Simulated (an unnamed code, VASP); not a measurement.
# Cross-check of Zn between VASP and the unnamed code, part 2 of 2

One calculation is typed for both programs; each brings its own data sets. How far apart do they land? Of the first pair: The structure shown is the start of the unnamed-code relaxation below; VASP solves that cell, so the two are compared at the walk's first step.

VASP 6.6.1 and the unnamed code.

So far. Step 3 (VASP: single point, LDA, start cell, pair 1): The run ends at a pressure of -2.68 GPa, with forces up to 0.28 eV/Å.

## 6. VASP: single point, LDA, relaxed cell, pair 2

Level of this step: LDA; plane waves and PAW (Zn) (VASP).

The same cell, functional (in two slightly different forms), mesh and smearing now go to VASP, with its own data sets.

File INCAR:

```
SYSTEM = Zn
PREC = Accurate
ENCUT = 400
EDIFF = 1E-06
NELM = 120
ISMEAR = 0
SIGMA = 0.1
LREAL = .FALSE.
ALGO = Normal
GGA = CA
NBANDS = 30
LORBIT = 11
LWAVE = .FALSE.
LCHARG = .FALSE.
ISIF = 2
LDIPOL = .TRUE.
IDIPOL = 3
DIPOL = 0.5 0.5 0.264
LVHAR = .TRUE.
LASPH = .TRUE.
GGA_COMPAT = .FALSE.
NELMDL = -8
KPAR = 2
```

File POSCAR:

```
Zn
1.0
    2.5378222243      0.0000000000      0.0000000000
   -1.2689111122      2.1978185166      0.0000000000
    0.0000000000      0.0000000000     38.6500371000
Zn
4
Direct
    0.3333333333      0.6666666667      0.1724922536
    0.6666666667      0.3333333333      0.2341575844
    0.3333333333      0.6666666667      0.2943024517
    0.6666666667      0.3333333333      0.3559677825
```

File KPOINTS:

```
Automatic mesh
0
Gamma
18 18 1
0 0 0
```

The projector-augmented-wave data sets are Zn (LDA family, release 64).

Started as:

```
$ mpirun -np 2 vasp_std
```

Numbers of over 12 decimals in the logs are rounded to 6 here.

The log of the run:

```text
[... set-up lines as in an earlier step ...]
 entering main loop
       N       E                     dE             d eps       ncg     rms          rms(c)
DAV:   1     0.252019457435E+03    0.25202E+03   -0.20136E+04  2308   0.138E+03
DAV:   2     0.996018718789E+01   -0.24206E+03   -0.23752E+03  2350   0.328E+02
DAV:   3    -0.757577662970E+01   -0.17536E+02   -0.17439E+02  2514   0.115E+02
DAV:   4    -0.780883136351E+01   -0.23305E+00   -0.23298E+00  2586   0.130E+01
[...]
DAV:  22    -0.716255187638E+01   -0.28671E-05   -0.19760E-07  1434   0.116E-02    0.453E-04
DAV:  23    -0.716255375130E+01   -0.18749E-05   -0.96236E-08  1398   0.494E-03    0.274E-04
DAV:  24    -0.716255445432E+01   -0.70302E-06   -0.19956E-08  1446   0.286E-03
   1 F= -.71625545E+01 E0= -.71608176E+01  d E =-.347374E-02
```

From OUTCAR (step 6):

```text
  Total        0.0934587      0.0934587     -0.0801478     -0.0000000      0.0000000      0.0000000
  in kB        0.6945882      0.6945882     -0.5956611     -0.0000000      0.0000000      0.0000000
  external PRESSURE =       0.2645051 kB  Pullay stress =       0.0000000 kB

 POSITION                                       TOTAL-FORCE (eV/Angst)
 -----------------------------------------------------------------------------------
     -0.00000      1.46521      6.66683         0.000000     -0.000000     -0.018017
      1.26891      0.73261      9.05020         0.000000     -0.000000     -0.003673
     -0.00000      1.46521     11.37480        -0.000000     -0.000000      0.003673
      1.26891      0.73261     13.75817        -0.000000      0.000000      0.018017
 -----------------------------------------------------------------------------------
    total drift:                               -0.000000      0.000000     -0.001021

  FREE ENERGIE OF THE ION-ELECTRON SYSTEM (eV)
  ---------------------------------------------------
  free  energy   TOTEN  =        -7.1625544543 eV

  energy  without entropy=       -7.1590807168  energy(sigma->0) =       -7.16081759

[... 1 part as in an earlier step ...]

[... 2 further parts left out ...]
[key lines of the parts left out:]
E-fermi :  -2.4696
```

The run ends at a pressure of 0.03 GPa, with forces up to 0.018 eV/Å.

## 7. Side by side

The largest component of a force difference here is 18 meV/Å. Where the cell holds vacuum, a pressure given here is an average over it and none of the material.

## 8. VASP: zone-centre phonons, LDA

Second derivatives magnify differences that forces hide, and they need a tight electronic threshold.

Edit INCAR of step 6 so:

```diff
@@ -2,7 +2,7 @@
 PREC = Accurate
-ENCUT = 400
-EDIFF = 1E-06
+ENCUT = 500
+EDIFF = 1E-08
 NELM = 120
-ISMEAR = 0
-SIGMA = 0.1
+ISMEAR = 1
+SIGMA = 0.2
 LREAL = .FALSE.
@@ -19,2 +19,3 @@
 LVHAR = .TRUE.
+IBRION = 8
 LASPH = .TRUE.
```

File POSCAR:

```
Zn
1.0
    2.5379448995      0.0000000000      0.0000000000
   -1.2689724498      2.1979247564      0.0000000000
    0.0000000000      0.0000000000     38.6500371000
Zn
4
Direct
    0.3333333333      0.6666666667      0.1725189696
    0.6666666667      0.3333333333      0.2341586604
    0.3333333333      0.6666666667      0.2943013757
    0.6666666667      0.3333333333      0.3559410665
```

KPOINTS is that of step 6.

Started as:

```
$ mpirun -np 2 vasp_std
```

The log of the run:

```text
[... set-up lines as in an earlier step ...]
 entering main loop
       N       E                     dE             d eps       ncg     rms          rms(c)
DAV:   1     0.275818310374E+03    0.27582E+03   -0.22276E+04  2252   0.160E+03
DAV:   2     0.123293027151E+02   -0.26349E+03   -0.25798E+03  2336   0.357E+02
DAV:   3    -0.752271531141E+01   -0.19852E+02   -0.19761E+02  2474   0.123E+02
DAV:   4    -0.780838740300E+01   -0.28567E+00   -0.28549E+00  2606   0.148E+01
[...]
DAV:  29    -0.716061039897E+01   -0.34624E-07   -0.15291E-10  1368   0.956E-05    0.203E-05
DAV:  30    -0.716061040914E+01   -0.10173E-07    0.86521E-11  1368   0.128E-04    0.626E-06
DAV:  31    -0.716061041318E+01   -0.40345E-08    0.12153E-10  1362   0.337E-05
   1 F= -.71606104E+01 E0= -.71607590E+01  d E =0.445840E-03
 Linear response reoptimize wavefunctions to high precision
DAV:   1    -0.716061041521E+01   -0.20300E-08    0.12360E-10  1374   0.445E-05
DAV:   2    -0.716061041514E+01    0.72760E-10    0.13324E-10  1350   0.564E-06
 Linear response DOF=           4
 Linear response progress:
[...]
RMM:   9    -0.199221212181E+00    0.41841E-06   -0.12283E-08 16164   0.769E-05    0.113E-05
RMM:  10    -0.199221180893E+00    0.31288E-07   -0.40577E-09 14523   0.303E-05    0.210E-06
RMM:  11    -0.199221183183E+00   -0.22895E-08   -0.78994E-10 15783   0.111E-05    0.147E-06
 first order change of Fermi-energy   0.18161E-04
 force on displaced ion       2 direction 1 :  -0.877   0.000  -0.000
 Linear response progress:
  Degree of freedom:   4/  4
       N       E                     dE             d eps       ncg     rms          rms(c)
RMM:   1     0.136040702714E+01    0.13604E+01    0.54252E+01  5977   0.242E+01
RMM:   2    -0.128424496277E+01   -0.26447E+01   -0.16276E+01  2839   0.278E+01    0.185E+00
RMM:   3    -0.278892114132E+01   -0.15047E+01   -0.16593E+01  2885   0.137E+01    0.330E+00
RMM:   4    -0.272326595442E+00    0.25166E+01   -0.74427E-01  2768   0.404E+00    0.515E-01
[...]
RMM:  23    -0.234731299258E+00    0.67737E-07   -0.10715E-09  3719   0.200E-05    0.550E-06
RMM:  24    -0.234731259241E+00    0.40017E-07   -0.30918E-09  3251   0.194E-05    0.923E-06
RMM:  25    -0.234731250425E+00    0.88164E-08    0.11440E-09  3125   0.132E-05    0.285E-06
 first order change of Fermi-energy   0.56318E+00
 force on displaced ion       2 direction 3 :   0.000   0.000  -2.619
 Linear response finished
```

Parts of OUTCAR (step 8):

```text
  Total        0.3113042      0.3113042      0.1401001     -0.0000000      0.0000000      0.0000000
  in kB        2.3133992      2.3133992      1.0411277     -0.0000000      0.0000000      0.0000000
  external PRESSURE =       1.8893087 kB  Pullay stress =       0.0000000 kB

 POSITION                                       TOTAL-FORCE (eV/Angst)
 -----------------------------------------------------------------------------------
     -0.00000      1.46528      6.66786        -0.000000      0.000000     -0.019534
      1.26897      0.73264      9.05024         0.000000     -0.000000     -0.002990
     -0.00000      1.46528     11.37476        -0.000000      0.000000      0.002990
      1.26897      0.73264     13.75714         0.000000     -0.000000      0.019534
 -----------------------------------------------------------------------------------
    total drift:                                0.000000     -0.000000      0.000643

[... 1 part as in an earlier step ...]

[... 1 further part left out ...]
```

Energies printed during the response cycles are not total energies of the cell.

## 9. The unnamed code: zone-centre phonons, LDA

The same cell, functional (in two slightly different forms), mesh and smearing now go to the unnamed code, which takes its cutoff from its data sets.

The cell is taken from a series of runs on this material, whose earlier steps may have relaxed, scaled, displaced or heated it; both programs get it as it stands.

File input.yaml:

```yaml
crystal:
  lattice:
    - [2.5379448995, 0.0, 0.0]
    - [-1.2689724498, 2.1979247564, 0.0]
    - [0.0, 0.0, 38.6500371]
  atoms:
    - { symbol: Zn, position: [0.3333333333, 0.6666666667, 0.1725189696] }
    - { symbol: Zn, position: [0.6666666667, 0.3333333333, 0.2341586604] }
    - { symbol: Zn, position: [0.3333333333, 0.6666666667, 0.2943013757] }
    - { symbol: Zn, position: [0.6666666667, 0.3333333333, 0.3559410665] }
  periodic: [true, true, false]
kpoints:
  mp_grid: { grid: [18, 18, 1] }
hamiltonian:
  xc: lda
  pseudopotentials: { kind: paw, paw: { folder: soft_1 }, xc_functional: pbe }
scf:
  occupations: { method: methfessel_paxton, width: 0.2 }
output:
  eigenvalues: true
phonons:
  method: dfpt
```

Started as:

```
$ dft run input.yaml --threads 8 --pin off --max-ram 16384MiB --backend cpu --events-out ev --progress --plain --runs-dir out
```

The log of the run:

```text
[...]
ASR residual: 4.934e-5 → 0.000e0 eV/Å²; symmetrization residual: 6.947e-5 eV/Å²
  The last average, over the group as it would stand without the narrowing to the FFT grids, took up to 1.174e-5 eV/Å² of the zone centre's force constants
  ASR residual per site (eV/Å²): 4.93e-5 1.93e-5 6.44e-6 4.53e-5
  Γ frequencies (cm⁻¹): 0.00 0.00 0.00 39.15 39.15 62.39 62.39 76.44 79.12 79.12 115.74 159.01
  non-analytic LO–TO correction: not included (Born effective charges unavailable; polar crystals: no LO–TO splitting at Γ)
[key lines of the parts left out:]
SCF converged after 12 iterations
Free energy (F): -12984.710209 eV
Fermi energy:    -4.476353 eV
```

Wall time 81 s (8 threads of Arm Neoverse V2, shared host); peak memory 2.2 GiB.

## 10. Comparison

What differs besides the data sets and the points named for the pairs above, as far as they apply: the cutoff is 420 eV in the unnamed code and 500 eV in VASP. Total energies have different zeros and are not compared.

Both answers:

```tsv
quantity	unnamed code	VASP	difference
frequency 1 of the sorted lists (cm⁻¹)	0.0	-69.3	+69.3
```

That frequency is where the two lists differ most. Here are all the zone-centre modes by rising frequency (cm⁻¹; imaginary ones negative). Three are rigid translations and should lie at zero:

```tsv
program	modes
unnamed code	0.0, 0.0, 0.0, 39.1, 39.1, 62.4, 62.4, 76.4, 79.1, 79.1, 115.7, 159.0
VASP	-69.3, -0.5, -0.5, 36.7, 36.7, 60.6, 60.6, 74.8, 77.7, 77.7, 136.6, 162.1
```

Not compared: the zone-centre modes one by one (VASP has an acoustic mode far from zero). Where the cell holds vacuum, a pressure given here is an average over it and none of the material.

## 11. Summary of results

| Quantity | Value |
| --- | --- |
| r.m.s. force difference (single point, LDA, start cell, pair 1) | 5.2 meV/Å |
| r.m.s. force difference (single point, LDA, relaxed cell, pair 2) | 7.5 meV/Å |
| difference in frequency 1 of the sorted lists (zone-centre phonons, LDA) | 69 cm⁻¹ |

In words: The r.m.s. force difference is 7.5 meV/Å (single point, LDA, relaxed cell, pair 2), within the 12 meV/Å picked in this series as the mark of a large difference. What causes the difference of the zone-centre phonons, LDA pair stays open here. 1 further pair of this series is not shown here. How closely two codes agree says nothing of how well the functional describes the real material.

## Going back: the dipole correction in a response run

The input of VASP's phonon run in step 8 combines linear response (IBRION = 8) with the dipole correction (LDIPOL). VASP doesn't warn of that, but in this version the combination can spoil the modes that move atoms along the normal. The modes show it: a free slab can be moved in any direction at no cost, so three of them must be zero, yet only two lie within 10 cm⁻¹ of zero.

The rerun leaves the dipole correction out. Changes to INCAR:

```diff
-LDIPOL = .TRUE.
-IDIPOL = 3
-DIPOL = 0.5 0.5 0.264
-LVHAR = .TRUE.
-KPAR = 2
+KPAR = 8
```

KPAR shares the k points among the ranks. The runs side by side:

| run | LDIPOL |
| --- | --- |
| first run | on |
| rerun | off |
| finite displacements | on |

The modes in cm⁻¹, with imaginary ones negative and each column sorted, so that a row need not be the same vibration throughout:

| no. | first run | rerun | finite displacements | unnamed code, unchanged |
| --- | --- | --- | --- | --- |
| 1 | -69.3 | -1.5 | -1.4 | 0.0 |
| 2 | -0.5 | -0.5 | -0.3 | 0.0 |
| 3 | -0.5 | -0.5 | -0.3 | 0.0 |
| 4 | 36.7 | 36.7 | 37.0 | 39.1 |
| 5 | 36.7 | 36.7 | 37.0 | 39.1 |
| 6 | 60.6 | 60.6 | 61.0 | 62.4 |
| 7 | 60.6 | 60.6 | 61.0 | 62.4 |
| 8 | 74.8 | 75.8 | 75.6 | 76.4 |
| 9 | 77.7 | 77.7 | 78.0 | 79.1 |
| 10 | 77.7 | 77.7 | 78.0 | 79.1 |
| 11 | 136.6 | 117.7 | 117.5 | 115.7 |
| 12 | 162.1 | 162.1 | 161.9 | 159.0 |

Finite displacements (IBRION = 6) are an independent check, and do work with the dipole correction. Row by row, the rerun and that check differ by at most 0.4 cm⁻¹. The first run was on 2 MPI ranks of Intel Xeon Platinum 8259CL at 2.50GHz (Skylake/Cascade Lake), shared host. The new runs used another build of VASP 6.6.1, on 8 MPI ranks of AMD EPYC (Zen 3) in a virtual machine, shared host.

Row by row, the first run and the rerun differ most at no. 1 (-69.3 against -1.5 cm⁻¹) and no. 11 (136.6 against 117.7 cm⁻¹). Row by row, the rerun and the unnamed code differ by at most 3.2 cm⁻¹. The new values replace the first ones. The other numbers above are still those of the first settings.

[Lines on the potential files, build, host, timing and source positions are cut from VASP's logs without a mark.]

[Logs are printed without paths, hosts, clocks, repeated set-up lines and the standing remarks that a program may print on its own settings, such as how far it seeks lower states.]

[Hosts, paths, dates, database ids (printed as entryN), source tags and the programs' standing remarks are cut or masked in the printed files.]

[VASP runs that did not converge can be left out without a line of their own.]
